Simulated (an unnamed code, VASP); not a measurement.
# Two plane-wave programs on Ir

Contents of INCAR:

```
PREC = Accurate
ENCUT = 600
EDIFF = 1E-6
ISMEAR = -1
SIGMA = 0.1
LREAL = F
LASPH = T
NELM = 60
ALGO = Normal
ISIF = 3
LWAVE = F
LCHARG = F
GGA = RE
IBRION = 2
NSW = 80
EDIFFG = -0.01
```

The input KPOINTS:

```
Automatic mesh
0
Gamma
  13 13 4
```

POSCAR

```
Ir
1.0
    2.7148619862      0.0000000000      0.0000000000
   -1.3574309931      2.3511394478      0.0000000000
    0.0000000000      0.0000000000      8.8667392469
Ir
4
Direct
    0.0000000000      0.0000000000      0.0000000000
    0.0000000000      0.0000000000      0.5000000000
    0.3333333333      0.6666666667      0.2500000000
    0.6666666667      0.3333333333      0.7500000000
```

Input for the unnamed code:

```yaml
crystal:
  lattice:
    - [2.7148619862, 0.0, 0.0]
    - [-1.3574309931, 2.3511394478, 0.0]
    - [0.0, 0.0, 8.8667392469]
  atoms:
    - { symbol: Ir, position: [0.0, 0.0, 0.0] }
    - { symbol: Ir, position: [0.0, 0.0, 0.5] }
    - { symbol: Ir, position: [0.3333333333, 0.6666666667, 0.25] }
    - { symbol: Ir, position: [0.6666666667, 0.3333333333, 0.75] }
hamiltonian:
  xc: revpbe
  pseudopotentials:
    kind: paw
    paw:
      Ir: "pseudopotentials/Ir.paw"
basis:
  ecutwfc: 420
  fft_grid_basis: typed
kpoints:
  mp_grid: { grid: [13, 13, 4], shift: [0, 0, 0] }
magnetization:
  spin_polarized: false
scf:
  occupations: { method: fermi_dirac, width: 0.1 }
relax:
  max_steps: 60
  f_tol: 0.01
  cell: {}
```

Alike in both runs: task relaxation of cell and atoms; functional revPBE; k mesh 13 × 13 × 4; occupations fermi-dirac, width 0.1 eV; no spin polarisation.

|  | VASP | unnamed code |
| --- | --- | --- |
| version | VASP 6.6.1 | unnamed code |
| potentials or method | VASP PAW PBE potentials, release 64 (Ir), cutoff 600 eV | plane waves (420 eV) with PAW, scalar-relativistic |
| valence electrons in the cell | 36 | 68 |

```tsv
	VASP	unnamed code	unnamed code less VASP
relaxed volume (Å³/atom)	14.69	14.67	-0.023
relaxed cell length with the largest relative difference (Å)	2.749	2.747	-0.0015
```

VASP's potentials were made for PBE, not for revPBE. VASP's potentials hold 36 valence electrons a cell and the unnamed code's 68, so a difference there can come from the potentials and not from the codes.

Neither program's run includes spin-orbit coupling. Noted on VASP's run: too few bands were computed for a metal, which may touch its energy and stress.

A closer look at the VASP input:

There is a warning in the output of the VASP run above:

```
Your highest band is occupied at some k-points! Unless you are
performing a calculation for an insulator or semiconductor, without
unoccupied bands, you have included TOO FEW BANDS!! Please increase
the parameter NBANDS in file INCAR to ensure that the highest band
is unoccupied at all k-points. It is always recommended to include
a few unoccupied bands to accelerate the convergence of
molecular-dynamics runs (even for insulators or semiconductors),
since the presence of unoccupied bands improves wavefunction
prediction and helps to suppress 'band-crossings'.
```

With 22 bands the highest one wasn't always empty. A run without an empty band can't tell whether further states should be occupied, and if they should, its results are off.

The run was repeated with this line in the INCAR, and nothing else changed:

```
NBANDS = 31
```

The warning no longer appears.

|  | first run | second run |
| --- | --- | --- |
| relaxed volume per atom (Å³) | 14.69 | 14.69 |
| relaxed length of the first cell vector (Å) | 2.749 | 2.749 |

Here the values hardly move, which could only be known by checking.

Both runs used VASP 6.6.1, the later one in a build with local bug fixes.
